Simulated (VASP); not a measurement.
# MoS2 (R3m) in VASP: G0W0 quasiparticle levels with LDA

Aim: the G0W0 quasiparticle levels of MoS2 with LDA.

Everything below comes from runs of VASP 6.6.1. Logs are shortened: lines on timing, memory, paths and dates and some standing lists are left out, and cuts for length are marked.

## (1) The cell of the first run

It takes space group R3m (No. 160, trigonal). The conventional cell has a = 3.175 Å, b = 3.175 Å, c = 18.582 Å, α = 90.00°, β = 90.00°, γ = 120.00°. Within 3.2 Å of Mo (site symmetry 3m) lie 6 S at 2.40 Å and 6 Mo at 3.18 Å. Within 3.2 Å of S (site symmetry 3m) lie 3 Mo at 2.40 Å and 7 S at 3.11 to 3.18 Å. Within 3.2 Å of S (site symmetry 3m) lie 3 Mo at 2.40 Å and 7 S at 3.11 to 3.18 Å.

## (2) G0W0 quasiparticle levels, LDA

POSCAR reads:

```
MoS2
1.0
    1.5875907347      0.9165959380      6.1939395993
   -1.5875907347      0.9165959380      6.1939395993
    0.0000000000     -1.8331918760      6.1939395993
Mo S
1 2
Direct
   -0.0000146007     -0.0000146007     -0.0000146007
    0.4170015121      0.4170015121      0.4170015121
    0.2496797553      0.2496797553      0.2496797553
```

INCAR.step1 reads:

```
ALGO = Normal
EDIFF = 1E-8
ENCUT = 500
GGA = CA
ISMEAR = 0
LASPH = True
LCHARG = False
LREAL = False
LWAVE = True
NELM = 100
PREC = Accurate
SIGMA = 0.01
```

INCAR.step2 reads:

```
ALGO = Exact
EDIFF = 1E-8
ENCUT = 500
GGA = CA
ISMEAR = 0
ISTART = 1
LASPH = True
LCHARG = False
LOPTICS = True
LREAL = False
LWAVE = True
NBANDS = 73
NELM = 1
PREC = Accurate
SIGMA = 0.01
```

INCAR.step3 reads:

```
ALGO = EVGW0
EDIFF = 1E-8
ENCUT = 500
ENCUTGW = 80.0
GGA = CA
ISMEAR = 0
ISTART = 1
LASPH = True
LCHARG = False
LREAL = False
LWAVE = False
NBANDS = 73
NBANDSGW = 21
NELMGW = 1
NOMEGA = 48
PREC = Accurate
PRECFOCK = Fast
SIGMA = 0.01
```

KPOINTS reads:

```
k-points
0
Gamma
  4 4 4
```

Potentials or basis: VASP PAW LDA potentials, release 64 (Mo_sv_GW, S_GW).

On the command line:

```bash
$ cat potpaw_LDA.64/Mo_sv_GW/POTCAR potpaw_LDA.64/S_GW/POTCAR > POTCAR
$ cp INCAR.step1 INCAR
$ mpirun -np 1 vasp_std > vasp.out
$ cp INCAR.step2 INCAR
$ mpirun -np 1 vasp_std > vasp.out
$ cp INCAR.step3 INCAR
$ mpirun -np 1 vasp_std > vasp.out
```

OUTCAR:

```text
EDIFF = 1E-8
   ENCUT = 500
   ENCUTGW = 80.0
   GGA = CA
   ISMEAR = 0
   ISTART = 1
   LASPH = True
   LREAL = False
   NELMGW = 1
   PREC = Accurate
   PRECFOCK = Fast

 ion  position               nearest neighbor table
   1  1.000  1.000  1.000-   3 2.40   3 2.40   3 2.40   2 2.40   2 2.40   2 2.40
   2  0.417  0.417  0.417-   1 2.40   1 2.40   1 2.40
   3  0.250  0.250  0.250-   1 2.40   1 2.40   1 2.40

  LATTYP: Found a trigonal (rhomboedric) cell.
 ALAT       =     6.4595263150
 COS(alpha) =     0.8791891991

  Lattice vectors:

 A1 = (   1.5875907347,   0.9165959380,   6.1939395993)
 A2 = (  -1.5875907347,   0.9165959380,   6.1939395993)
 A3 = (   0.0000000000,  -1.8331918760,   6.1939395993)

Analysis of symmetry for initial positions (statically):
=====================================================================
 Subroutine PRICEL returns:
 Original cell was already a primitive cell.

 Routine SETGRP: Setting up the symmetry group for a
 trigonal (rhombohedral) supercell.

 Subroutine GETGRP returns: Found  6 space group operations
 (whereof  6 operations were pure point group operations)
 out of a pool of 12 trial point group operations.

The static configuration has the point symmetry C_3v.

Analysis of symmetry for dynamics (positions and initial velocities):
=====================================================================
 Subroutine PRICEL returns:
 Original cell was already a primitive cell.

 Routine SETGRP: Setting up the symmetry group for a
 trigonal (rhombohedral) supercell.

 Subroutine GETGRP returns: Found  6 space group operations
 (whereof  6 operations were pure point group operations)
 out of a pool of 12 trial point group operations.

The dynamic configuration has the point symmetry C_3v.

 Subroutine INISYM returns: Found  6 space group operations
 (whereof  6 operations are pure point group operations),
 and found     1 'primitive' translations

----------------------------------------------------------------------------------------

                                     Primitive cell

  volume of cell :      54.0798

  direct lattice vectors                    reciprocal lattice vectors
     1.587590735  0.916595938  6.193939599     0.314942629  0.181832212  0.053816045
    -1.587590735  0.916595938  6.193939599    -0.314942629  0.181832212  0.053816045
     0.000000000 -1.833191876  6.193939599     0.000000000 -0.363664423  0.053816045

  length of vectors
     6.459526315  6.459526315  6.459526315     0.367624781  0.367624781  0.367624781

  position of ions in fractional coordinates (direct lattice)
     0.999985399  0.999985399  0.999985399
     0.417001512  0.417001512  0.417001512
     0.249679755  0.249679755  0.249679755

  ion indices of the primitive-cell ions
   primitive index   ion index
                 1           1
                 2           2
                 3           3

----------------------------------------------------------------------------------------

 KPOINTS: k-points

Automatic generation of k-mesh.
 Grid dimensions read from file:
 generate k-points for:    4    4    4

 Generating k-lattice:

  Cartesian coordinates                     Fractional coordinates (reciprocal lattice)
     0.078735657  0.045458053  0.013454011     0.250000000  0.000000000 -0.000000000
    -0.078735657  0.045458053  0.013454011     0.000000000  0.250000000 -0.000000000
     0.000000000 -0.090916106  0.013454011    -0.000000000 -0.000000000  0.250000000

  Length of vectors
     0.091906195  0.091906195  0.091906195

  Shift w.r.t. Gamma in fractional coordinates (k-lattice)
     0.000000000  0.000000000  0.000000000

 Subroutine IBZKPT returns following result:
 ===========================================

 Found     13 irreducible k-points:

 Following reciprocal coordinates:
            Coordinates               Weight
  0.000000  0.000000  0.000000      1.000000
  0.250000  0.000000  0.000000      6.000000
  0.500000  0.000000  0.000000      3.000000
  0.250000  0.250000  0.000000      6.000000
  0.500000  0.250000  0.000000     12.000000
 -0.250000  0.250000  0.000000      6.000000
  0.500000  0.500000  0.000000      3.000000
  0.250000  0.250000  0.250000      2.000000
  0.500000  0.250000  0.250000      6.000000
 -0.250000  0.250000  0.250000      6.000000
  0.500000  0.500000  0.250000      6.000000
 -0.250000  0.500000  0.250000      6.000000
  0.500000  0.500000  0.500000      1.000000
   k-points           NKPTS =     13   k-points in BZ     NKDIM =     64   number of bands    NBANDS=     73
   number of dos      NEDOS =    301   number of ions     NIONS =      3
   total plane-waves  NPLWV = 110592
   dimension x,y,z NGX =    48 NGY =   48 NGZ =   48
   dimension x,y,z NGXF=    96 NGYF=   96 NGZF=   96
   ions per type =               1   2
   NGX,Y,Z   is equivalent  to a cutoff of  12.35, 12.35, 12.35 a.u.
   NGXF,Y,Z  is equivalent  to a cutoff of  24.71, 24.71, 24.71 a.u.
 SYSTEM =  unknown system
   PREC   = accura    normal or accurate (medium, high low for compatibility)
   ISTART =      1    job   : 0-new  1-cont  2-samecut
   ICHARG =      0    charge: 1-file 2-atom 10-const
   ISPIN  =      1    spin polarized calculation?
   LNONCOLLINEAR =      F non collinear calculations
   LSORBIT =      F    spin-orbit coupling
   LASPH  =      T    aspherical Exc in radial PAW
   ENCUT  =  500.0 eV  36.75 Ry    6.06 a.u.  11.78 11.78 11.78*2*pi/ulx,y,z
   NELM   =     60;   NELMIN=  2; NELMDL=  0     # of ELM steps
   EDIFF  = 0.1E-07   stopping-criterion for ELM
   LREAL  =      F    real-space projection
   EDIFFG = 0.1E-06   stopping-criterion for IOM
   NSW    =      0    number of steps for IOM
   IBRION =     -1    ionic relax: 0-MD 1-quasi-New 2-CG
   NFREE  =      0    steps in history (QN), initial steepest desc. (CG)
   ISIF   =      0    stress and relaxation
   ISYM   =      3    0-nonsym 1-usesym 2-fastsym
   POTIM  = 0.5000    time-step for ionic-motion
   TEBEG  =    0.0;   TEEND  =   0.0 temperature during run
   PSTRESS=    0.0 pullay stress
   NELECT =      26.0000    total number of electrons
   NUPDOWN=      -1.0000    fix difference up-down
   EMIN   =  10.00;   EMAX   =-10.00  energy-range for DOS
   EFERMI =   0.00;   METHOD = LEGACY
   ISMEAR =     0;   SIGMA  =   0.01  broadening in eV -4-tet -1-fermi 0-gaus
   EFERMI_NEDOS =   21; number of points for ismear=-14 and -15
   IALGO  =     38    algorithm
   IMIX   =      4    mixing-type and parameters
     AMIX     =   0.40;   BMIX     =  1.00
     AMIX_MAG =   1.60;   BMIX_MAG =  1.00
  volume/ion in A,a.u.               =      18.03       121.65
  Fermi-wavevector in a.u.,A,eV,Ry     =   1.282491  2.423557 22.378639  1.644784
  Thomas-Fermi vector in A             =   2.414800
   LORBIT       =      0    0 simple, 1 ext, 2 COOP (PROOUT), +10 PAW based schemes
   GGA     = CA    functional components
   LHFCALC =     T    Hartree Fock is set to
   PRECFOCK=fast      Normal, Fast or Accurate (Low or Medium for compatibility)
   ENCUT4O =  -1.0   cutoff for four orbital integrals eV
   NKREDX  =     1    reduce k-point grid by
   NKREDY  =     1    reduce k-point grid by
   NKREDZ  =     1    reduce k-point grid by
   AEXX    =    1.0000 exact exchange contribution
   HFSCREEN=    0.0000 screening length (either q_TF or 0.3 A-1)
   HFSCREENC=   0.0000 screening length for correlation (either q_TF or 0.3 A-1)
   ENCUTFOCK=  -1.0 apply spherical cutoff to Coloumb kernel
   IVDW    =     0    specifies the selected vdW correction
   LEPSILON=     F    determine dielectric tensor
   LRPA    =     F    only Hartree local field effects (RPA)
   LRPAFORCE           =     F    calculate RPA forces
   ENCUTGW             =  80.0    cutoff for response function in eV
   ENCUTGWSOFT         =  64.0    soft cutoff for Coulomb kernel in GW response function in eV
   ENCUTLF             =  -1.0    cutoff for local field effects
   NELMGW              =     1    number of iterations in solving QP/BSE equation
   NELMHF              =     1    number of iterations in the inner HF iteration
   NKREDLFX            =     1    NKREDLFY  =   1   NKREDLFZ  =   1
 non-spin polarized calculation
 Gauss-broadening in eV      SIGMA  =   0.01
  energy-cutoff  :      500.00
  volume of cell :       54.08
 maximum number of plane-waves:      1384
  NGX = 28; NGY = 28; NGZ = 28
   NGX = 23   NGY = 23   NGZ = 23
 maximum number of plane-waves:        95
 NGX is ok and might be reduce to    24

 QP shifts <psi_nk| G(iteration)W_0 |psi_nk>: iteration 1
 for sc-GW calculations column KS-energies equals QP-energies in previous step
 and V_xc(KS)=  KS-energies - (<T + V_ion + V_H > + <T+V_H+V_ion>^1  + <V_x>^1)

 k-point   1 :       0.0000    0.0000    0.0000
  band No.  KS-energies  QP-energies   sigma(KS)   V_xc(KS)     V^pw_x(r,r')   Z            occupation Imag(sigma)

      1     -54.0384     -55.5816     -25.6332     -23.1580     -39.1521       0.6235       2.0000       2.2732
      2     -28.3743     -28.8742     -23.0012     -22.2438     -32.6354       0.6600       2.0000       1.6395
      3     -28.1532     -28.6228     -23.1768     -22.4632     -32.5840       0.6581       2.0000       1.3460
      4     -28.1532     -28.6228     -23.1768     -22.4632     -32.5840       0.6581       2.0000       1.3460
      5      -7.7522      -7.8965     -13.7073     -13.4999     -21.6329       0.6957       2.0000       1.8294
      6      -6.0766      -6.2520     -14.2758     -14.0243     -21.5241       0.6976       2.0000       1.4711
[... 13 lines left out ...]
     20      15.4099      16.3720     -10.4391     -11.6495      -5.8436       0.7949       0.0000      -0.4534
     21      17.2002      18.4492     -10.8729     -12.4486      -5.7728       0.7927       0.0000      -0.5880

 k-point   2 :       0.2500    0.0000    0.0000
  band No.  KS-energies  QP-energies   sigma(KS)   V_xc(KS)     V^pw_x(r,r')   Z            occupation Imag(sigma)

      1     -54.0185     -55.5574     -25.6351     -23.1732     -39.1501       0.6251       2.0000       2.2752
      2     -28.3513     -28.8088     -22.9793     -22.2836     -32.5884       0.6576       2.0000       1.5249
      3     -28.3345     -28.8396     -23.0515     -22.2869     -32.6449       0.6605       2.0000       1.5854
      4     -28.1987     -28.6656     -23.1368     -22.4259     -32.5894       0.6569       2.0000       1.3811
      5      -6.8870      -7.0484     -14.0371     -13.8050     -21.5844       0.6952       2.0000       1.6176
      6      -5.8066      -5.9556     -14.3801     -14.1674     -21.5713       0.7000       2.0000       1.4333
[... 13 lines left out ...]
     20      15.9013      17.0910     -11.6118     -13.1183      -6.4774       0.7896       0.0000      -0.6119
     21      16.7311      17.8904     -11.4170     -12.8829      -6.2781       0.7909       0.0000      -0.6271

 k-point   3 :       0.5000    0.0000    0.0000
  band No.  KS-energies  QP-energies   sigma(KS)   V_xc(KS)     V^pw_x(r,r')   Z            occupation Imag(sigma)

      1     -53.9984     -55.5498     -25.6401     -23.1884     -39.1480       0.6328       2.0000       2.2760
      2     -28.5437     -28.9872     -22.7915     -22.1160     -32.6044       0.6565       2.0000       1.6954
      3     -28.2950     -28.8031     -23.1009     -22.3308     -32.6515       0.6597       2.0000       1.5307
      4     -28.2437     -28.7078     -23.0966     -22.3893     -32.5995       0.6561       2.0000       1.4161
      5      -5.7579      -5.8985     -14.5724     -14.3717     -21.6895       0.7003       2.0000       1.3701
      6      -5.4825      -5.5899     -14.5320     -14.3791     -21.6668       0.7025       2.0000       1.3905
[... 13 lines left out ...]
     20      14.3803      15.4403     -11.0727     -12.4081      -6.2628       0.7938       0.0000      -0.4870
     21      16.6841      17.7667     -10.7661     -12.1348      -5.7518       0.7910       0.0000      -0.5746
[... 204 lines left out ...]
      1     -53.9984     -55.5403     -25.6391     -23.1884     -39.1481       0.6292       2.0000       2.2768
      2     -28.4720     -28.9215     -22.8624     -22.1796     -32.5928       0.6584       2.0000       1.6292
      3     -28.3176     -28.7790     -23.0226     -22.3200     -32.5975       0.6567       2.0000       1.4863
      4     -28.2949     -28.8047     -23.1021     -22.3305     -32.6533       0.6607       2.0000       1.5312
      5      -5.6814      -5.8200     -14.6400     -14.4426     -21.6992       0.7023       2.0000       1.3346
      6      -5.5764      -5.7025     -14.4444     -14.2645     -21.6126       0.7014       2.0000       1.4220
[... 13 lines left out ...]
     20      15.8929      16.9513     -10.4791     -11.8112      -5.6616       0.7946       0.0000      -0.4958
     21      17.0328      18.2190     -10.8773     -12.3707      -5.6826       0.7943       0.0000      -0.6550

 k-point  13 :       0.5000    0.5000    0.5000
  band No.  KS-energies  QP-energies   sigma(KS)   V_xc(KS)     V^pw_x(r,r')   Z            occupation Imag(sigma)

      1     -54.0384     -55.5821     -25.6329     -23.1581     -39.1520       0.6237       2.0000       2.2732
      2     -28.3743     -28.8741     -23.0003     -22.2435     -32.6350       0.6605       2.0000       1.6399
      3     -28.1531     -28.6230     -23.1770     -22.4632     -32.5840       0.6583       2.0000       1.3460
      4     -28.1531     -28.6230     -23.1770     -22.4632     -32.5840       0.6583       2.0000       1.3460
      5      -7.5052      -7.6329     -13.8901     -13.7058     -21.7058       0.6931       2.0000       1.7205
      6      -6.4923      -6.7117     -13.9547     -13.6413     -21.3497       0.6998       2.0000       1.6222
[... 13 lines left out ...]
     20      16.8270      17.6862      -9.3317     -10.4103      -4.5920       0.7966       0.0000      -0.4928
     21      16.9988      18.2104     -10.7246     -12.2502      -5.6667       0.7942       0.0000      -0.5710
```

It took 40 min on 1 thread of Intel Xeon 8259CL, shared host; peak memory 0.72 GiB.

Results:

```yaml
Quasiparticle_gap: 1.73 eV
Least_direct_quasiparticle_gap: 2.73 eV
Band_gap_of_the_starting_levels_on_the_mesh: 1.17 eV
Least_direct_gap_of_the_starting_levels_on_the_mesh: 2.09 eV
```

Caveat: the k points lie up to 0.58 Å⁻¹ apart; screening cutoff and mesh are small and nothing is extrapolated, so the quasiparticle values aren't converged.

Refining the calculation:

There is a warning in the output of the VASP run above:

```
Automatic setting of frequency mesh for GW failed. Frequency mesh
properly not suitable for determining QP energies. Consider
increasing number of kpoints.
```

The frequency grid, with NOMEGA = 48 and OMEGAMAX left to VASP, is too coarse for a Kohn–Sham gap of 1.17 eV. By default VASP stretches the grid to reach the deepest valence level, and Mo_sv_GW holds deep semicore states, so few points are left for the transitions near the gap. The warning speaks of k-points, but it appears when OMEGAMAX/NOMEGA is more than about half the Kohn–Sham gap, and a denser frequency grid ends it on the same k mesh.

The run was repeated with these lines in the INCAR, and nothing else changed:

```
NOMEGA = 96
OMEGAMAX = 30
```

The warning no longer appears. A third run, with NOMEGA = 192, tests whether that is enough.

|  | first run | second run | third run |
| --- | --- | --- | --- |
| quasiparticle gap (eV) | 1.73 | 1.60 | 1.59 |
| least direct quasiparticle gap (eV) | 2.73 | 2.58 | 2.57 |

The coarse grid made the gap 0.13 eV wider than the second run's. Refining further moves it by only 0.01 eV, so about 1.59 eV is the value to keep from these settings. The k mesh, the bands and the response cutoff are unchanged, so this says nothing about their convergence.

All runs used VASP 6.6.1, the later ones in a build with local bug fixes that don't change this comparison. The second took 14 min on one core of an Intel Xeon 6975P-C, on a shared host.
